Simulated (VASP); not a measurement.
# OsIBr in VASP: notebook

OsIBr is run at these levels: PBE, r2SCAN; tasks: relaxation of cell and atoms, single point.

Program: VASP 6.6.1. These are calculated values, not measurements. Logs are shortened: lines on timing, memory, paths and dates and some standing lists are left out, and cuts for length are marked.

## Step 1: The cell of the first run

The cell holds a slab with vacuum, 3 atoms: a = 3.642 Å, b = 3.642 Å, c = 18.000 Å, α = 90.00°, β = 90.00°, γ = 120.00°.

## Step 2: Relaxation of cell and atoms, PBE

File INCAR:

```
PREC = Accurate
ENCUT = 600
EDIFF = 1E-7
ISMEAR = -1
SIGMA = 0.02
LREAL = False
LASPH = True
NELM = 100
ALGO = Normal
ISIF = 3
LWAVE = False
LCHARG = False
LDIPOL = True
IDIPOL = 3
DIPOL = 0.5 0.5 0.500
GGA = PE
IBRION = 2
NSW = 80
EDIFFG = -0.005
```

File KPOINTS:

```
regular mesh
0
Gamma
  12 12 1
```

File POSCAR:

```
OsIBr
1.0
    3.6419878900      0.0000000000      0.0000000000
   -1.8209939450      3.1540540330      0.0000000000
    0.0000000000      0.0000000000     18.0000000000
Os Br I
1 1 1
Direct
    0.3333333333      0.6666666667      0.5000000000
    0.6666666667      0.3333333333      0.5987765744
    0.6666666667      0.3333333333      0.4012234256
```

Potentials or basis: VASP PAW PBE potentials, release 64 (Os, Br, I).

Command:

```bash
$ cat potpaw_PBE.64/Os/POTCAR potpaw_PBE.64/Br/POTCAR potpaw_PBE.64/I/POTCAR > POTCAR
$ mpirun -np 1 vasp_std > vasp.out
```

OUTCAR:

```text
PREC = Accurate
   ENCUT = 600
   EDIFF = 1E-7
   ISMEAR = -1
   LREAL = False
   LASPH = True
   NELM = 100
   ISIF = 3
   GGA = PE
   IBRION = 2
   NSW = 80
   EDIFFG = -0.005

 ion  position               nearest neighbor table
   1  0.333  0.667  0.500-   2 2.75   3 2.75   2 2.75   3 2.75   2 2.75   3 2.75
   2  0.667  0.333  0.599-   1 2.75   1 2.75   1 2.75
   3  0.667  0.333  0.401-   1 2.75   1 2.75   1 2.75

  LATTYP: Found a hexagonal cell.
 ALAT       =     3.6419878900
 C/A-ratio  =     4.9423558078

  Lattice vectors:

 A1 = (   3.6419878900,   0.0000000000,   0.0000000000)
 A2 = (  -1.8209939450,   3.1540540330,   0.0000000000)
 A3 = (   0.0000000000,   0.0000000000,  18.0000000000)

Analysis of symmetry for initial positions (statically):
=====================================================================
 Subroutine PRICEL returns:
 Original cell was already a primitive cell.

 Routine SETGRP: Setting up the symmetry group for a
 hexagonal supercell.

 Subroutine GETGRP returns: Found  6 space group operations
 (whereof  6 operations were pure point group operations)
 out of a pool of 24 trial point group operations.

The static configuration has the point symmetry C_3v.

Analysis of symmetry for dynamics (positions and initial velocities):
=====================================================================
 Subroutine PRICEL returns:
 Original cell was already a primitive cell.

 Routine SETGRP: Setting up the symmetry group for a
 hexagonal supercell.

 Subroutine GETGRP returns: Found  6 space group operations
 (whereof  6 operations were pure point group operations)
 out of a pool of 24 trial point group operations.

The dynamic configuration has the point symmetry C_3v.

 Subroutine INISYM returns: Found  6 space group operations
 (whereof  6 operations are pure point group operations),
 and found     1 'primitive' translations

----------------------------------------------------------------------------------------

                                     Primitive cell

  volume of cell :     206.7665

  direct lattice vectors                    reciprocal lattice vectors
     3.641987890  0.000000000  0.000000000     0.274575323  0.158526136  0.000000000
    -1.820993945  3.154054033  0.000000000     0.000000000  0.317052273  0.000000000
     0.000000000  0.000000000 18.000000000     0.000000000  0.000000000  0.055555556

  length of vectors
     3.641987890  3.641987890 18.000000000     0.317052273  0.317052273  0.055555556

  position of ions in fractional coordinates (direct lattice)
     0.333333333  0.666666667  0.500000000
     0.666666667  0.333333333  0.598776574
     0.666666667  0.333333333  0.401223426

  ion indices of the primitive-cell ions
   primitive index   ion index
                 1           1
                 2           2
                 3           3

----------------------------------------------------------------------------------------

 KPOINTS: regular mesh

Automatic generation of k-mesh.
 Grid dimensions read from file:
 generate k-points for:   12   12    1

 Generating k-lattice:

  Cartesian coordinates                     Fractional coordinates (reciprocal lattice)
     0.022881277  0.013210511  0.000000000     0.083333333  0.000000000  0.000000000
     0.000000000  0.026421023  0.000000000     0.000000000  0.083333333  0.000000000
     0.000000000  0.000000000  0.055555556     0.000000000  0.000000000  1.000000000

  Length of vectors
     0.026421023  0.026421023  0.055555556

  Shift w.r.t. Gamma in fractional coordinates (k-lattice)
     0.000000000  0.000000000  0.000000000

 Subroutine IBZKPT returns following result:
 ===========================================

 Found     19 irreducible k-points:

 Following reciprocal coordinates:
            Coordinates               Weight
  0.000000  0.000000  0.000000      1.000000
  0.083333  0.000000  0.000000      6.000000
  0.166667  0.000000  0.000000      6.000000
  0.250000 -0.000000  0.000000      6.000000
  0.333333  0.000000  0.000000      6.000000
  0.416667 -0.000000  0.000000      6.000000
[... 11 lines left out ...]
  0.333333  0.250000  0.000000     12.000000
  0.333333  0.333333  0.000000      2.000000
   k-points           NKPTS =     19   k-points in BZ     NKDIM =     19   number of bands    NBANDS=     15
   number of dos      NEDOS =    301   number of ions     NIONS =      3
[... 30 lines left out ...]
   EFERMI =   0.00;   METHOD = LEGACY
   ISMEAR =    -1;   SIGMA  =   0.02  broadening in eV -4-tet -1-fermi 0-gaus
   EFERMI_NEDOS =   21; number of points for ismear=-14 and -15
   IALGO  =     38    algorithm
   IMIX   =      4    mixing-type and parameters
     AMIX     =   0.40;   BMIX     =  1.00
     AMIX_MAG =   1.60;   BMIX_MAG =  1.00
  volume/ion in A,a.u.               =      68.92       465.11
  Fermi-wavevector in a.u.,A,eV,Ry     =   0.775751  1.465957  8.187845  0.601790
  Thomas-Fermi vector in A             =   1.878084
   LORBIT       =      0    0 simple, 1 ext, 2 COOP (PROOUT), +10 PAW based schemes
   GGA     = PE    functional components
   LHFCALC =     F    Hartree Fock is set to
   AEXX    =    0.0000 exact exchange contribution
   IVDW    =     0    specifies the selected vdW correction
   LEPSILON=     F    determine dielectric tensor
   LRPA    =     F    only Hartree local field effects (RPA)
 conjugate gradient relaxation of ions
 non-spin polarized calculation
  energy-cutoff  :      600.00
  volume of cell :      206.77
 maximum number of plane-waves:      6927
 NGX is ok and might be reduce to    30
   NGX = 15   NGY = 15   NGZ = 71

--------------------------------------- Ionic step        1  -------------------------------------------

 number of electron      22.0000001 magnetization

 Free energy of the ion-electron system (eV)
  ---------------------------------------------------
  ext. energy  EPLUGINS =         0.00000000
  ---------------------------------------------------
  free energy    TOTEN  =       -11.25784127 eV

  energy without entropy =      -11.24966518  energy(sigma->0) =      -11.25375322

------------------------ aborting loop because EDIFF is reached ----------------------------------------

  FORCE on cell =-STRESS in cart. coord.  units (eV):
  Direction    XX          YY          ZZ          XY          YZ          ZX
  --------------------------------------------------------------------------------------
  -------------------------------------------------------------------------------------
  Total       -0.4451361     -0.4451361     -3.3751227      0.0000000      0.0000000      0.0000000
  in kB       -3.4492387     -3.4492387    -26.1529096      0.0000000      0.0000000      0.0000000
  external PRESSURE =     -11.0171290 kB  Pullay stress =       0.0000000 kB
[... 92 lines left out ...]
  FREE ENERGIE OF THE ION-ELECTRON SYSTEM (eV)
  ---------------------------------------------------
  free  energy   TOTEN  =       -11.5327650286 eV

  energy  without entropy=      -11.5276904575  energy(sigma->0) =      -11.53022774

 E-fermi :   0.2571     XC(G=0):  -4.4715

 val. band max:        0.0671858852   @ k =   0.3333   0.3333   0.0000
 cond. band min:       0.4791423762   @ k =   0.1667   0.1667   0.0000
 fundamental gap:      0.4119564910
 Fermi energy:         0.2570523412

 k-point     1 :       0.0000    0.0000    0.0000
  band No.  band energies     occupation
      1     -16.7381      2.00000
      2     -15.6010      2.00000
      3      -7.3963      2.00000
      4      -5.2252      2.00000
      5      -5.2252      2.00000
      6      -3.6065      2.00000
      7      -3.6065      2.00000
      8      -3.3310      2.00000
      9      -1.5295      2.00000
     10      -0.6447      2.00000
     11      -0.6447      2.00000
     12       1.1439      0.00000
     13       1.1439      0.00000
     14       1.7906      0.00000
[... 311 lines left out ...]
      2     -14.9075      2.00000
      3      -7.0998      2.00000
      4      -7.0465      2.00000
      5      -5.9667      2.00000
      6      -5.2137      2.00000
      7      -4.6623      2.00000
      8      -3.6654      2.00000
      9      -2.0908      2.00000
     10      -1.6403      2.00000
     11       0.0672      1.99985
     12       0.7932      0.00000
     13       1.2563      0.00000
     14       3.4571      0.00000
     15       3.7022      0.00000

[... ionic steps 4 to 15 ...]

--------------------------------------- Ionic step       16  -------------------------------------------

 number of electron      22.0000002 magnetization

------------------------ aborting loop because EDIFF is reached ----------------------------------------
[... 69 lines left out ...]
--------------------------------------- Ionic step       18  -------------------------------------------

 number of electron      22.0000002 magnetization

 dipolmoment           0.000000      0.000000      0.155788 electrons x Angstroem

 Free energy of the ion-electron system (eV)
  ---------------------------------------------------
  ext. energy  EPLUGINS =         0.00000000
  ---------------------------------------------------
  free energy    TOTEN  =       -12.04525130 eV

  energy without entropy =      -12.04525129  energy(sigma->0) =      -12.04525130

 E-fermi :  -0.4452     XC(G=0):  -4.2750

 val. band max:       -0.7253571126   @ k =   0.3333   0.3333   0.0000
 cond. band min:      -0.1535743757   @ k =   0.5000  -0.0000   0.0000
 fundamental gap:      0.5717827369
 Fermi energy:        -0.4451533123

 k-point     1 :       0.0000    0.0000    0.0000
  band No.  band energies     occupation
      1     -16.6387      2.00000
      2     -15.7320      2.00000
      3      -7.4556      2.00000
      4      -5.6638      2.00000
      5      -5.6638      2.00000
      6      -3.7137      2.00000
      7      -3.4546      2.00000
      8      -3.4546      2.00000
      9      -1.7762      2.00000
     10      -1.2799      2.00000
     11      -1.2799      2.00000
     12       0.6027      0.00000
     13       0.6027      0.00000
     14       1.1995      0.00000
[... 313 lines left out ...]
      4      -7.2754      2.00000
      5      -6.0769      2.00000
      6      -4.8558      2.00000
      7      -4.5243      2.00000
      8      -3.8987      2.00000
      9      -2.5516      2.00000
     10      -2.0556      2.00000
     11      -0.7254      2.00000
     12       0.0856      0.00000
     13       0.4527      0.00000
     14       2.6589      0.00000
     15       3.1819      0.00000

------------------------ aborting loop because EDIFF is reached ----------------------------------------

 vacuum level on the upper side and lower side of the slab       (xc-potential included)         1.000        -1.227

  FORCE on cell =-STRESS in cart. coord.  units (eV):
  Direction    XX          YY          ZZ          XY          YZ          ZX
  --------------------------------------------------------------------------------------
  -------------------------------------------------------------------------------------
  Total        0.0119039      0.0119039     -0.0088987      0.0000000      0.0000000      0.0000000
  in kB        0.0914623      0.0914623     -0.0683719      0.0000000      0.0000000      0.0000000
  external PRESSURE =       0.0381842 kB  Pullay stress =       0.0000000 kB
[... 18 lines left out ...]
  FREE ENERGIE OF THE ION-ELECTRON SYSTEM (eV)
  ---------------------------------------------------
  free  energy   TOTEN  =       -12.0452513041 eV

  energy  without entropy=      -12.0452512894  energy(sigma->0) =      -12.04525130

 reached required accuracy - stopping structural energy minimisation

 vacuum level on the upper side and lower side of the slab         4.707         2.412
```

Run time: 27 min. Hardware: 1 thread of Oxide Virtual Turin-like, shared host; peak memory 0.42 GiB.

Results:

- Free energy: -12.0453 eV
- Relaxed cell: a = 3.776 Å, b = 3.776 Å, c = 16.889 Å, α = 90.00°, β = 90.00°, γ = 120.00°
- Space group after relaxing (to 0.1 Å): P3m1 (No. 156)
- Energy gained by relaxing: 262.5 meV/atom
- Ionic steps: 18
- Largest force after relaxing: 0.004 eV/Å
- Band gap on the k mesh: 0.57 eV (least direct gap 0.81 eV)

Forces in eV/Å, atoms in the order of the input:
```
Os   0.000  0.000  0.000
Br   0.000  0.000 -0.004
I    0.000  0.000  0.004
```

Step by step:
```
step  energy change (eV)  largest force (eV/Å)  pressure (GPa)  volume (Å³)
   1              0.0000                1.4748           -1.10       206.77
   2             -0.2616                2.1522            1.66       192.75
   3             -0.2749                2.1419            2.79       188.84
   4             -0.3673                2.2773            3.31       188.25
   5             -0.2973                3.1999            5.48       186.22
   6             -0.4209                2.1017            3.94       187.55
   7             -0.5849                1.5926            2.72       193.03
   8             -0.7525                0.5965            0.03       210.05
   9             -0.7547                0.5878            0.23       208.38
  10             -0.7685                0.3829            0.08       208.72
  11             -0.7812                0.3843           -0.24       209.47
  12             -0.7854                0.2331           -0.08       208.62
  13             -0.7865                0.0632            0.19       207.27
  14             -0.7869                0.0664            0.10       207.70
  15             -0.7873                0.0414            0.05       208.10
  16             -0.7874                0.0277           -0.02       208.67
  17             -0.7874                0.0232           -0.01       208.53
  18             -0.7874                0.0038            0.00       208.53
```

Final structure:
```xyz
3
Lattice="3.7758 0.0000 0.0000 -1.8879 3.2699 0.0000 0.0000 0.0000 16.8894" Properties=species:S:1:pos:R:3 pbc="T T T"
Os    0.0000    2.1799    8.2369
Br    1.8879    1.0900   10.1742
I     1.8879    1.0900    6.9230
```

Caveat: the relaxation moved the vacuum too, so the length across it says nothing of the material; spin-orbit coupling is left out, which moves the levels of the heavy elements.

## Step 3: Single point, r2SCAN

This run uses another cell than the first one.

File POSCAR:

```
OsIBr
1.0
    3.7533212190      0.0000000000      0.0000000000
   -1.8766606095      3.2504715242      0.0000000000
    0.0000000000      0.0000000000     30.9119133568
Os Br I
1 1 1
Direct
    0.3333333333      0.6666666667      0.2845175089
    0.6666666667      0.3333333333      0.3468768943
    0.6666666667      0.3333333333      0.2420552500
```

File INCAR.step1:

```
SYSTEM = OsIBr
PREC     = Accurate       ! precision mode
ENCUT    = 520            ! plane-wave cutoff, eV
ISMEAR   = -1             ! smearing method
SIGMA    = 0.02           ! smearing width, eV
LREAL    = .FALSE.        ! projectors in reciprocal space
LASPH    = .TRUE.         ! aspherical terms in the spheres
NELM     = 100            ! most SCF steps
LDIPOL   = .TRUE.       
IDIPOL   = 3            
DIPOL    = 0.5 0.5 0.291
NBANDS   = 18             ! bands
GGA      = PE             ! functional
ALGO     = Normal         ! electronic algorithm
EDIFF    = 1E-4           ! SCF threshold, eV
LWAVE    = .TRUE.         ! write WAVECAR
LCHARG   = .FALSE.        ! write CHGCAR
```

File INCAR.step2:

```
SYSTEM = OsIBr
PREC     = Accurate       ! precision mode
ENCUT    = 520            ! plane-wave cutoff, eV
EDIFF    = 1E-7           ! SCF threshold, eV
ISMEAR   = -1             ! smearing method
SIGMA    = 0.02           ! smearing width, eV
LREAL    = .FALSE.        ! projectors in reciprocal space
LASPH    = .TRUE.         ! aspherical terms in the spheres
NELM     = 100            ! most SCF steps
ALGO     = Normal         ! electronic algorithm
ISIF     = 2              ! what is computed and relaxed
LWAVE    = .FALSE.        ! write WAVECAR
LCHARG   = .FALSE.        ! write CHGCAR
LDIPOL   = .TRUE.       
IDIPOL   = 3            
DIPOL    = 0.5 0.5 0.291
METAGGA  = R2SCAN         ! meta-GGA
LMIXTAU  = .TRUE.       
NBANDS   = 18             ! bands
ISTART   = 1
```

File KPOINTS:

```
Automatic mesh
0
G
  12 12 1
  0 0 0
```

Potentials or basis: VASP PAW PBE potentials, release 64 (Os, Br, I).

Command:

```bash
$ cat potpaw_PBE.64/Os/POTCAR potpaw_PBE.64/Br/POTCAR potpaw_PBE.64/I/POTCAR > POTCAR
$ cp INCAR.step1 INCAR
$ mpirun -np 1 vasp_std > vasp.out
$ cp INCAR.step2 INCAR
$ mpirun -np 1 vasp_std > vasp.out
```

Run time: 21 min. Hardware: 1 thread of Oxide Virtual Turin-like, shared host; peak memory 0.56 GiB.

Results (log left out):

```yaml
Free_energy: -88.5848 eV
Largest_force: 0.009 eV/Å
Band_gap_on_the_k_mesh: 0.86 eV (least direct gap 1.02 eV)
```

Forces in eV/Å, atoms in the order of the input:
```
Os   0.000  0.000 -0.009
Br   0.000  0.000  0.004
I    0.000  0.000  0.005
```

Levels at points of the mesh, in eV from the valence-band top:
```
           k point  band 8  band 9  band 10  band 11  band 12  band 13  band 14  band 15
(0.00, 0.00, 0.00)   -2.86   -1.12    -0.56    -0.56     1.60     1.60     2.54     3.47
(0.50, 0.00, 0.00)   -2.95   -1.98    -0.76    -0.66     0.86     1.52     2.67     5.29
```

Caveat: the PAW data sets were made with another functional, which shifts forces and pressure a little; spin-orbit coupling is left out, which moves the levels of the heavy elements.

A second look at the settings:

There is a fault in the input of one of the VASP runs behind these results (OsIBr, PBE, 12×12×1 mesh). ISIF = 3 relaxes the whole cell, including the vector across the vacuum. That length has no physical value to relax to, so the relaxed volume means nothing, and if the vacuum shrinks the periodic images begin to interact. Only the in-plane vectors should relax.

So the calculation was run again with this line in the INCAR, all else as before:

```
LATTICE_CONSTRAINTS = .TRUE. .TRUE. .FALSE.
```

|  | first run | second run |
| --- | --- | --- |
| length of the vector across the vacuum (Å) | 16.889 | 18.000 |
| relaxed length of the first cell vector (Å) | 3.776 | 3.777 |
| relaxed length of the second cell vector (Å) | 3.776 | 3.777 |
| gap on the k mesh (eV) | 0.57 | 0.57 |

The first run's third vector and volume are artefacts of the relaxation. The in-plane vectors agree to 0.002 Å, so those stand.

Both runs used VASP 6.6.1, the later one in a build with local bug fixes that don't change this comparison. The second took 18 min on one core of an Intel Xeon 6975P-C, on a shared host.
